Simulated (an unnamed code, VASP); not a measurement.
# Zn2SeS in two plane-wave programs, part 2 of 2

Wanted: the spread between two codes on one cell, functional and k mesh. Of the first pair: The structure shown is the start of the unnamed-code relaxation below; VASP solves that cell, so the two are compared at the walk's first step.

VASP 6.6.1 and the unnamed code.

So far: Set-up; the unnamed code: relaxation, PBE; VASP: single point, PBE, start cell, pair 1.

## (3) VASP: single point, PBE, start cell, pair 1 (continued)

Level of this step: PBE; plane waves and PAW (Se, Zn, S) (VASP).

Numbers of over 12 decimals in the logs are rounded to 6 here.

OUTCAR, selected parts (step 3):

```text
ion  position               nearest neighbor table
   1  0.000  0.000  0.272-   2 2.47   3 2.47   2 2.47   3 2.47
   2  0.000  0.500  0.321-   1 2.47   4 2.47   1 2.47   4 2.47   3 2.82   3 2.82   3 2.82   3 2.82

  LATTYP: Found a simple tetragonal cell.
 ALAT       =     3.9931280000
 C/A-ratio  =     7.4160470188

 Subroutine GETGRP returns: Found  8 space group operations
 (whereof  8 operations were pure point group operations)

The static configuration has the point symmetry C_4v.

 Found     10 irreducible k-points:

   k-points           NKPTS =     10   k-points in BZ     NKDIM =     10   number of bands    NBANDS=     24

   dimension x,y,z NGX =    28 NGY =   28 NGZ =  196
   dimension x,y,z NGXF=    56 NGYF=   56 NGZF=  392

   ENCUT  =  400.0 eV  29.40 Ry    5.42 a.u.   6.51  6.51 48.29*2*pi/ulx,y,z

   NELECT =      36.0000    total number of electrons

 k-points in reciprocal lattice and weights: Automatic mesh
   0.00000000  0.00000000  0.00000000       0.020
   0.14285714  0.00000000  0.00000000       0.082
   0.28571429  0.00000000  0.00000000       0.082
   0.42857143  0.00000000  0.00000000       0.082
   0.14285714  0.14285714  0.00000000       0.082
   0.28571429  0.14285714  0.00000000       0.163
   0.42857143  0.14285714  0.00000000       0.163
   0.28571429  0.28571429  0.00000000       0.082
   0.42857143  0.28571429  0.00000000       0.163
   0.42857143  0.42857143  0.00000000       0.082

 dipolmoment           0.000000      0.000000      0.056556 electrons x Angstroem

 average (electrostatic) potential at core
       1 -62.1752       2 -43.4286       3 -43.4286       4 -95.1804

 E-fermi :  -3.5306

 k-point     1 :       0.0000    0.0000    0.0000
  band No.  band energies     occupation
    ...
     14      -6.8321      2.00000
     15      -6.8321      2.00000
     16      -5.3042      2.00000
     17      -4.8429      2.00000
     18      -4.8429      2.00000
     19      -2.2183      0.00000
     20      -1.9989      0.00000
     21      -1.2895      0.00000
     22       0.8151      0.00000
     23       1.1262      0.00000
    ...

 k-point     2 :       0.1429    0.0000    0.0000
  band No.  band energies     occupation
    ...
     14      -7.5920      2.00000
     15      -6.6639      2.00000
     16      -5.3156      2.00000
     17      -5.2736      2.00000
     18      -4.8699      2.00000
     19      -1.8721      0.00000
     20      -1.5626      0.00000
     21      -0.5419      0.00000
     22       0.7467      0.00000
     23       1.3131      0.00000
    ...

 k-point     3 :       0.2857    0.0000    0.0000
  band No.  band energies     occupation
    ...
     14      -8.7025      2.00000
     15      -6.2351      2.00000
     16      -5.8787      2.00000
     17      -5.3846      2.00000
     18      -4.9846      2.00000
     19      -1.6854      0.00000
     20      -1.1085      0.00000
     21       0.4509      0.00000
     22       1.4556      0.00000
     23       1.7517      0.00000
    ...

  Total        0.6257440      0.6257440     -0.2024657      0.0000000      0.0000000     -0.0000000
  in kB        2.1232204      2.1232204     -0.6869891      0.0000000      0.0000000     -0.0000000
  external PRESSURE =       1.1864839 kB  Pullay stress =       0.0000000 kB

  energy-cutoff  :      400.00
  volume of cell :      472.18
      direct lattice vectors                 reciprocal lattice vectors
     3.993128000  0.000000000  0.000000000     0.250430239  0.000000000  0.000000000
     0.000000000  3.993128000  0.000000000     0.000000000  0.250430239  0.000000000
     0.000000000  0.000000000 29.613225000     0.000000000  0.000000000  0.033768696

 POSITION                                       TOTAL-FORCE (eV/Angst)
 -----------------------------------------------------------------------------------
      0.00000      0.00000      8.04170         0.000000      0.000000     -0.741868
      0.00000      1.99656      9.49501        -0.000000      0.000000      0.764983
      1.99656      0.00000      9.49501         0.000000      0.000000      0.764983
      1.99656      1.99656     10.94831         0.000000     -0.000000     -0.788099
 -----------------------------------------------------------------------------------
    total drift:                                0.000000      0.000000     -0.001386

  FREE ENERGIE OF THE ION-ELECTRON SYSTEM (eV)
  ---------------------------------------------------
  free  energy   TOTEN  =       -11.9960768561 eV

  energy  without entropy=      -11.9960768561  energy(sigma->0) =      -11.99607686

 vacuum level on the upper side and lower side of the slab         1.728         1.087

 total charge
# of ion       s       p       d       tot
------------------------------------------
    1        1.465   2.371   0.034   3.871
    2        0.510   0.452   9.796  10.758
    3        0.510   0.452   9.796  10.758
    4        1.352   2.316   0.000   3.668
--------------------------------------------------
tot          3.837   5.591  19.627  29.055

[... 3 further parts left out ...]
```

The gap is read on the k-mesh alone, so it is an upper bound where the band edges lie off the mesh.

## (4) Comparison

Known differences besides the potentials themselves: the unnamed code cuts the interaction across the vacuum, VASP repeats the sheet with a dipole correction (LDIPOL); the data sets hold 46 valence electrons in the unnamed code (on its default PAW (the set named soft_2) files) and 36 in VASP; the cutoff is 420 eV in the unnamed code and 400 eV in VASP. Total energies have different zeros and are not compared.

Forces (eV/Å; atoms numbered as in POSCAR):

```tsv
atom	unnamed code x, y, z	VASP x, y, z
Se1	0.000, 0.000, -0.687	0.000, 0.000, -0.742
Zn2	0.000, 0.000, 0.747	0.000, 0.000, 0.765
Zn3	0.000, 0.000, 0.747	0.000, 0.000, 0.765
S4	0.000, 0.000, -0.806	0.000, 0.000, -0.788
```

The forces differ by 18 meV/Å r.m.s., which is 4.1 % of the r.m.s. force of 0.442 eV/Å (both taken over all components). Where the cell holds vacuum, a pressure given here is an average over it and none of the material.

## (5) the unnamed code: relaxation, PBE

This run makes the geometry at which the two programs are then compared.

The structure compared here is the end of the unnamed-code relaxation.

This is the run of step 2 again, met here at its other cell.

## (6) VASP: single point, PBE, relaxed cell, pair 2

The same cell, functional, mesh and smearing now go to VASP, with its own data sets.

INCAR reads:

```
SYSTEM = Zn2SeS
PREC = Accurate
ENCUT = 400
EDIFF = 1E-06
NELM = 120
ISMEAR = -1
SIGMA = 0.05
LREAL = .FALSE.
ALGO = Normal
GGA = PE
NBANDS = 24
LORBIT = 11
LWAVE = .FALSE.
LCHARG = .FALSE.
ISIF = 2
LDIPOL = .TRUE.
IDIPOL = 3
DIPOL = 0.5 0.5 0.321
LVHAR = .TRUE.
LASPH = .TRUE.
GGA_COMPAT = .FALSE.
EFERMI = MIDGAP
NELMDL = -8
KPAR = 2
```

POSCAR reads:

```
Zn2SeS
1.0
    4.0456670151      0.0000000000      0.0000000000
    0.0000000000      4.0456670151      0.0000000000
    0.0000000000      0.0000000000     29.6132246298
Se Zn S
1 2 1
Direct
    0.0000000000      0.0000000000      0.2711989188
    0.0000000000      0.5000000000      0.3221115148
    0.5000000000      0.0000000000      0.3221115148
    0.5000000000      0.5000000000      0.3671139347
```

KPOINTS reads:

```
Automatic mesh
0
Gamma
7 7 1
0 0 0
```

The projector-augmented-wave data sets are Se, Zn and S (PBE family, release 64).

On the command line:

```console
$ mpirun -np 2 vasp_std
```

The log of the run:

```text
[... set-up lines as in an earlier step ...]
 entering main loop
       N       E                     dE             d eps       ncg     rms          rms(c)
DAV:   1     0.188049547199E+03    0.18805E+03   -0.11799E+04   528   0.915E+02
DAV:   2     0.115917533126E+02   -0.17646E+03   -0.17309E+03   608   0.226E+02
DAV:   3    -0.122335122802E+02   -0.23825E+02   -0.23687E+02   592   0.781E+01
DAV:   4    -0.128948061880E+02   -0.66129E+00   -0.66031E+00   576   0.146E+01
[...]
DAV:  22    -0.120734093394E+02   -0.41909E-05   -0.31679E-07   472   0.217E-03    0.624E-04
DAV:  23    -0.120734118790E+02   -0.25396E-05   -0.13717E-07   464   0.326E-03    0.761E-04
DAV:  24    -0.120734125206E+02   -0.64158E-06   -0.32786E-08   480   0.802E-04
   1 F= -.12073413E+02 E0= -.12073413E+02  d E =-.942869E-11
```

Hardware: 2 MPI ranks of Intel Xeon Platinum 8559C (Emerald Rapids), shared host.

Parts of OUTCAR (step 6):

```text
  Total       -0.0341315     -0.0341315     -0.0881870      0.0000000      0.0000000     -0.0000000
  in kB       -0.1128235     -0.1128235     -0.2915073      0.0000000      0.0000000     -0.0000000
  external PRESSURE =      -0.1723847 kB  Pullay stress =       0.0000000 kB

 POSITION                                       TOTAL-FORCE (eV/Angst)
 -----------------------------------------------------------------------------------
      0.00000      0.00000      8.03107        -0.000000     -0.000000     -0.020830
      0.00000      2.02283      9.53876         0.000000     -0.000000      0.004630
      2.02283      0.00000      9.53876        -0.000000     -0.000000      0.004630
      2.02283      2.02283     10.87143        -0.000000      0.000000      0.011571
 -----------------------------------------------------------------------------------
    total drift:                                0.000000      0.000000     -0.001292

  FREE ENERGIE OF THE ION-ELECTRON SYSTEM (eV)
  ---------------------------------------------------
  free  energy   TOTEN  =       -12.0734125206 eV

  energy  without entropy=      -12.0734125206  energy(sigma->0) =      -12.07341252

[... 1 part as in an earlier step ...]

[... 2 further parts left out ...]
[key lines of the parts left out:]
E-fermi :  -3.6719
```

## (7) Side by side

What differs besides the data sets and the points named for the pairs above, as far as they apply: the data sets hold 46 valence electrons in the unnamed code (on its default PAW (the set named soft_2) files) and 36 in VASP. Total energies have different zeros and are not compared.

The two programs side by side:

```tsv
quantity	unnamed code	VASP	difference
gap on the k mesh (eV)	2.421	2.416	+0.005
```

The largest component of a force difference here is 41 meV/Å. A gap on the mesh is an upper bound, since the band edges may lie between its points. Where the cell holds vacuum, a pressure given here is an average over it and none of the material.

## (8) Summary of results

```yaml
r_m_s_force_difference_single_point_pbe_start_cell_pair_1: 4.1 % of the r.m.s. force
r_m_s_force_difference_single_point_pbe_relaxed_cell_pair_2: 14 meV/Å
```

**Reading.** The r.m.s. force difference is 4.1 % of the r.m.s. force (single point, PBE, start cell, pair 1), beyond the 3 % picked in this series as the mark of a large difference. The data sets hold unlike numbers of valence electrons (46 in the unnamed code and 36 in VASP), so part of the differences may come from the potentials. What causes the difference of the single point, PBE, start cell, pair 1 pair stays open here. What causes the difference of the single point, PBE, relaxed cell, pair 2 pair stays open here. 1 further pair of this series is not shown here. Such differences can come from data sets, numerical settings and the points named under the comparisons, not from the functional's error against experiment.

[Lines on the potential files, build, host, timing and source positions are cut from VASP's logs without a mark.]

[Logs are printed without paths, hosts, clocks, repeated set-up lines and the standing remarks that a program may print on its own settings, such as how far it seeks lower states.]

[Hosts, paths, dates, database ids (printed as entryN), source tags and the programs' standing remarks are cut or masked in the printed files.]

[VASP runs that did not converge can be left out without a line of their own.]
